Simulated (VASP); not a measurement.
# Si2P in VASP: further runs, part 2 of 2

VASP 6.6.1. The steps go on from the part before.

## (5) Relaxation of cell and atoms, PBE

This run uses another cell than the first one, of 20.32 Å³/atom, 1.052 times its volume.

INCAR

```
SYSTEM = Si2P
  PREC = Normal
  ENCUT = 520
  EDIFF = 1E-4
  ISMEAR = 0
  SIGMA = 0.15
  LREAL = .False.
  LASPH = .True.
  NELM = 60
  ALGO = Fast
  ISIF = 3
  LWAVE = .False.
  LCHARG = .False.
  GGA = PE
  IBRION = 2
  NSW = 24
  EDIFFG = -0.08
```

KPOINTS

```
regular mesh
0
Gamma
  5 5 7
  0 0 0
```

POSCAR

```
Si2P
1.0
    3.0195237000     -3.2118425400      0.0000000000
    3.0195237000      3.2118425400      0.0000000000
    0.0000000000      0.0000000000      3.1423865500
Si P
2 1
Direct
    0.0000000000      0.5000000000      0.5000000000
    0.5000000000      0.0000000000      0.5000000000
    0.5000000000      0.5000000000      0.0000000000
```

Started as:

```
> cat potpaw_PBE.64/Si/POTCAR potpaw_PBE.64/P/POTCAR > POTCAR
> mpirun -np 1 vasp_std > vasp.out
```

Run time: 27 s. Hardware: 1 thread of AMD EPYC 9R45 (Zen 5), shared host; peak memory 0.12 GiB.

Results (log left out):

```yaml
Free_energy: -15.0450 eV
Relaxed_volume: 16.49 Å³/atom
Relaxed_cell: a = 3.641 Å, b = 3.641 Å, c = 3.733 Å, α = 90.00°, β = 90.00°, γ = 90.07°
Space_group_after_relaxing_to_0.05_Å: P4/mmm (No. 123)
Energy_gained_by_relaxing: 352.1 meV/atom
Ionic_steps: 12
Pressure_after_relaxing: 0.4 GPa
Band_gap_on_the_k_mesh: none (metal or under the smearing width)
```

Stress tensor (GPa, compression positive):
```
0.25 0.00 0.00
0.00 0.12 0.00
0.00 0.00 0.72
```

Step by step:
```
step  energy change (eV)  largest force (eV/Å)  pressure (GPa)  volume (Å³)
   1              0.0000                0.0000          -10.79        60.95
   2             -0.6064                0.0000           -0.30        49.61
   3             -0.6173                0.0000            1.70        48.42
   4             -0.7296                0.0000            2.32        48.17
   5             -0.8729                0.0000            2.97        47.69
   6             -0.9754                0.0000            7.00        46.22
   7             -1.0340                0.0000           -0.43        49.96
   8             -1.0458                0.0000            1.31        48.93
   9             -1.0459                0.0000            1.48        48.80
  10             -1.0560                0.0000            0.70        49.37
  11             -1.0562                0.0000            0.36        49.52
  12             -1.0563                0.0000            0.37        49.48
```

Final structure:
```
Si P
1.0
     2.57259   -2.57594    0.00000
     2.57259    2.57594    0.00000
     0.00000    0.00000    3.73326
Si P
2 1
Direct
  0.00000 0.50000 0.50000
  0.50000 0.00000 0.50000
  0.50000 0.50000 0.00000
```

Levels at points of the mesh, in eV from the Fermi level:
| k point | band 4 | band 5 | band 6 | band 7 | band 8 | band 9 |
| --- | --- | --- | --- | --- | --- | --- |
| (0.00, 0.00, 0.00) | -4.33 | -4.32 | -2.69 | 0.53 | 3.31 | 3.33 |

Caveat: the volume moved by over 15 % at a fixed basis, so the end points are rough; the relaxation stopped at a loose force limit of 0.08 eV/Å, so its end isn't a converged minimum.

## (6) Relaxation of cell and atoms, PBE

This run uses another cell than the first one: it holds 6 atoms, not 3.

INCAR is that of step 5.

KPOINTS

```
regular mesh
0
Gamma
  6 6 2
  0 0 0
```

POSCAR

```
Si2P
1.0
    3.0163994400      0.0000000000      0.0000000000
    0.0000000000      3.0163994400      0.0000000000
    0.0000000000      0.0000000000     10.7417606500
Si P
4 2
Direct
    0.0000000000      0.0000000000      0.8151770200
    0.0000000000      0.0000000000      0.1848229800
    0.0000000000      0.0000000000      0.5000000000
    0.5000000000      0.5000000000      0.0000000000
    0.5000000000      0.5000000000      0.3363732700
    0.5000000000      0.5000000000      0.6636267300
```

Potentials or basis: VASP PAW PBE potentials, release 64 (Si, P).

Started as:

```
> cat potpaw_PBE.64/Si/POTCAR potpaw_PBE.64/P/POTCAR > POTCAR
> mpirun -np 1 vasp_std > vasp.out
```

Run time: 54 s. Hardware: 1 thread of AMD EPYC 9R45 (Zen 5), shared host; peak memory 0.13 GiB.

The run converged. Its results:

| Item | Value |
| --- | --- |
| Free energy | -29.4712 eV |
| Relaxed volume | 14.47 Å³/atom |
| Relaxed cell | a = 3.100 Å, b = 3.100 Å, c = 9.033 Å, α = 90.00°, β = 90.00°, γ = 90.00° |
| Space group after relaxing (to 0.05 Å) | P4/mmm (No. 123) |
| Energy gained by relaxing | 123.1 meV/atom |
| Ionic steps | 15 |
| Pressure after relaxing | 0.5 GPa |
| Largest force after relaxing | 0.033 eV/Å |

Forces on the atoms (eV/Å):
```
Si   0.000  0.000  0.027
Si   0.000  0.000 -0.027
Si   0.000  0.000  0.000
Si   0.000  0.000  0.000
P    0.000  0.000 -0.033
P    0.000  0.000  0.033
```

Stress tensor (GPa, compression positive):
```
 0.77  0.00  0.00
 0.00  0.77  0.00
 0.00  0.00 -0.17
```

The path:
```csv
step,energy change (eV),largest force (eV/Å),pressure (GPa),volume (Å³)
1,0.0000,0.1432,-6.87,97.74
2,-0.3658,0.2416,-0.43,88.14
3,-0.3881,0.3053,1.66,85.94
4,-0.5072,0.3722,2.07,86.07
5,-0.5442,0.4190,1.69,86.09
6,-0.6551,0.2290,1.25,86.06
7,-0.6547,0.4398,1.53,85.65
8,-0.6875,0.3592,0.96,85.82
9,-0.7033,0.2679,1.17,85.97
10,-0.7050,0.2982,1.09,85.93
11,-0.7053,0.2859,1.15,85.94
12,-0.7163,0.2200,-1.01,87.92
13,-0.7248,0.2014,-0.63,87.67
14,-0.7333,0.1223,-0.25,87.31
15,-0.7384,0.0328,0.45,86.79
```

Final structure:
```cif
data_structure
_symmetry_space_group_name_H-M 'P 1'
_symmetry_Int_Tables_number 1
_cell_length_a 3.0997
_cell_length_b 3.0997
_cell_length_c 9.0330
_cell_angle_alpha 90.000
_cell_angle_beta 90.000
_cell_angle_gamma 90.000
_cell_volume 86.79
loop_
_atom_site_label
_atom_site_type_symbol
_atom_site_fract_x
_atom_site_fract_y
_atom_site_fract_z
_atom_site_occupancy
Si1 Si 0.00000 0.00000 0.82007 1
Si2 Si 0.00000 0.00000 0.17993 1
Si3 Si 0.00000 0.00000 0.50000 1
Si4 Si 0.50000 0.50000 0.00000 1
P1 P 0.50000 0.50000 0.32680 1
P2 P 0.50000 0.50000 0.67320 1
```

Levels at points of the mesh, in eV from the Fermi level:
| k point | band 10 | band 11 | band 12 | band 13 | band 14 | band 15 |
| --- | --- | --- | --- | --- | --- | --- |
| (0.00, 0.00, 0.00) | -0.86 | -0.70 | 0.80 | 1.18 | 1.18 | 2.26 |
| (0.50, 0.00, 0.00) | -3.72 | 0.67 | 1.36 | 2.06 | 2.61 | 3.33 |
| (0.50, 0.50, 0.00) | -4.86 | -4.54 | -4.54 | -1.88 | -1.78 | -0.35 |
| (0.00, 0.00, 0.50) | -1.16 | -0.25 | 0.33 | 2.02 | 2.02 | 2.63 |
| (0.50, 0.00, 0.50) | -0.78 | -0.38 | 0.27 | 0.74 | 1.23 | 2.86 |
| (0.50, 0.50, 0.50) | -3.90 | -3.35 | -3.33 | -3.33 | -2.82 | -2.66 |

Caveat: the bands computed are all filled at some k points, so no gap is given; the relaxation stopped at a loose force limit of 0.08 eV/Å, so its end isn't a converged minimum.

## (7) Relaxation of cell and atoms, PBE

This run uses another cell than the first one: it holds 6 atoms, not 3.

INCAR is that of step 6.

KPOINTS

```
regular mesh
0
Gamma
  5 5 3
  0 0 0
```

POSCAR

```
Si2P
1.0
    3.7872551000      0.0000000000      0.0000000000
    0.0000000000      3.7872551000      0.0000000000
    0.0000000000      0.0000000000      6.3084072000
Si P
4 2
Direct
    0.0000000000      0.0000000000      0.0000000000
    0.5000000000      0.5000000000      0.0000000000
    0.5000000000      0.0000000000      0.6700000200
    0.0000000000      0.5000000000      0.3299999800
    0.5000000000      0.0000000000      0.2649999900
    0.0000000000      0.5000000000      0.7350000100
```

Started as:

```
> cat potpaw_PBE.64/Si/POTCAR potpaw_PBE.64/P/POTCAR > POTCAR
> mpirun -np 1 vasp_std > vasp.out
```

It took 43 s on 1 thread of AMD EPYC 9R45 (Zen 5), shared host; peak memory 0.13 GiB.

The run converged. Its results:

```yaml
Free_energy: -30.2258 eV
Relaxed_volume: 16.47 Å³/atom
Relaxed_cell: a = 3.430 Å, b = 3.430 Å, c = 8.398 Å, α = 90.00°, β = 90.00°, γ = 90.00°
Space_group_after_relaxing_to_0.05_Å: P4/nmm (No. 129)
Energy_gained_by_relaxing: 265.2 meV/atom
Ionic_steps: 17
Pressure_after_relaxing: 0.1 GPa
Largest_force_after_relaxing: 0.065 eV/Å
Band_gap_on_the_k_mesh: none (metal or under the smearing width)
```

Forces on the atoms (eV/Å):
```
Si   0.000  0.000  0.000
Si   0.000  0.000  0.000
Si   0.000  0.000 -0.065
Si   0.000  0.000  0.065
P    0.000  0.000 -0.057
P    0.000  0.000  0.057
```

Stress tensor (GPa, compression positive):
```
 0.22  0.00  0.00
 0.00  0.22  0.00
 0.00  0.00 -0.04
```

Step by step:
| step | energy change (eV) | largest force (eV/Å) | pressure (GPa) | volume (Å³) |
| --- | --- | --- | --- | --- |
| 1 | 0.0000 | 1.8537 | 2.93 | 90.48 |
| 2 | -0.4340 | 1.4186 | -1.17 | 94.11 |
| 3 | -0.6858 | 0.9701 | -4.83 | 97.85 |
| 4 | -0.7680 | 0.2692 | -9.35 | 105.40 |
| 5 | -0.8087 | 0.4290 | -8.14 | 102.81 |
| 6 | -1.0641 | 0.3106 | -6.85 | 100.40 |
| 7 | -1.3999 | 0.4246 | 1.89 | 92.94 |
| 8 | -1.4878 | 0.2445 | 1.42 | 93.52 |
| 9 | -1.5445 | 0.2675 | 2.22 | 94.91 |
| 10 | -1.5471 | 0.2284 | 1.85 | 94.74 |
| 11 | -1.5670 | 0.2617 | -0.16 | 97.22 |
| 12 | -1.5673 | 0.2700 | -0.87 | 98.04 |
| 13 | -1.5808 | 0.1915 | -0.95 | 98.71 |
| 14 | -1.5879 | 0.0947 | -0.74 | 99.99 |
| 15 | -1.5885 | 0.1165 | -0.90 | 99.72 |
| 16 | -1.5890 | 0.0942 | 0.94 | 98.01 |
| 17 | -1.5915 | 0.0651 | 0.13 | 98.80 |

Final structure:
```
Si P
1.0
     3.42991    0.00000    0.00000
     0.00000    3.42991    0.00000
     0.00000    0.00000    8.39843
Si P
4 2
Direct
  0.00000 0.00000 0.00000
  0.50000 0.50000 0.00000
  0.50000 0.00000 0.65086
  0.00000 0.50000 0.34914
  0.50000 0.00000 0.36089
  0.00000 0.50000 0.63911
```

Levels at points of the mesh, in eV from the Fermi level:
| k point | band 10 | band 11 | band 12 | band 13 | band 14 | band 15 |
| --- | --- | --- | --- | --- | --- | --- |
| (0.00, 0.00, 0.00) | -1.89 | -1.32 | -1.32 | -0.56 | 0.29 | 1.21 |

Caveat: this functional lacks dispersion, which binds the layers, so the pressure and a relaxed spacing across them are unreliable; the relaxation stopped at a loose force limit of 0.08 eV/Å, so its end isn't a converged minimum.

## (8) The runs side by side

| k mesh | gap on the mesh (eV) | pressure (GPa) | relaxed volume (Å³/atom) | largest force (eV/Å) |
| --- | --- | --- | --- | --- |
| 6 × 6 × 5 | none | 0.3 | 15.57 | 0.07 |
| 6 × 6 × 6 | none | 0.0 | 15.68 | - |
| 5 × 5 × 7 | none | 0.4 | 16.49 | - |
| 6 × 6 × 2 | - | 0.5 | 14.47 | 0.03 |
| 5 × 5 × 3 | none | 0.1 | 16.47 | 0.07 |

Alike in all rows: task relaxation of cell and atoms; level PBE; potentials or basis VASP PAW PBE potentials, release 64 (Si, P); no spin polarisation; cell relaxed; cutoff (eV) 520; smearing gaussian 0.15 eV.

Caveats: the relaxation stopped at a loose force limit of 0.08 eV/Å, so its end isn't a converged minimum; the volume moved by over 15 % at a fixed basis, so the end points are rough (some runs); the bands computed are all filled at some k points, so no gap is given (some runs); this functional lacks dispersion, which binds the layers, so the pressure and a relaxed spacing across them are unreliable (some runs).

Total energies depend on the potentials used, so only differences within one code and one set of settings carry meaning.

A closer look at the VASP input:

The output of one of the VASP runs behind these results (Si2P, PBE, 6×6×2 mesh) holds a warning:

```
Your highest band is occupied at some k-points! Unless you are
performing a calculation for an insulator or semiconductor, without
unoccupied bands, you have included TOO FEW BANDS!! Please increase
the parameter NBANDS in file INCAR to ensure that the highest band
is unoccupied at all k-points. It is always recommended to include
a few unoccupied bands to accelerate the convergence of
molecular-dynamics runs (even for insulators or semiconductors),
since the presence of unoccupied bands improves wavefunction
prediction and helps to suppress 'band-crossings'.
```

With 17 bands the highest one wasn't always empty. A run without an empty band can't tell whether further states should be occupied, and if they should, its results are off.

The run was repeated with this line in the INCAR, all else as before:

```
NBANDS = 24
```

The warning no longer appears.

|  | first run | second run |
| --- | --- | --- |
| energy per atom, σ → 0 (eV) | -4.9103 | -4.9106 |
| relaxed volume per atom (Å³) | 14.47 | 14.48 |
| relaxed length of the first cell vector (Å) | 3.100 | 3.096 |
| relaxed length of the third cell vector (Å) | 9.033 | 9.065 |

Here the values hardly move, which could only be known by checking.

Both runs used VASP 6.6.1, the later one in a build with local bug fixes. The second took 55 s on one core of an Intel Xeon 6975P-C, on a shared host.
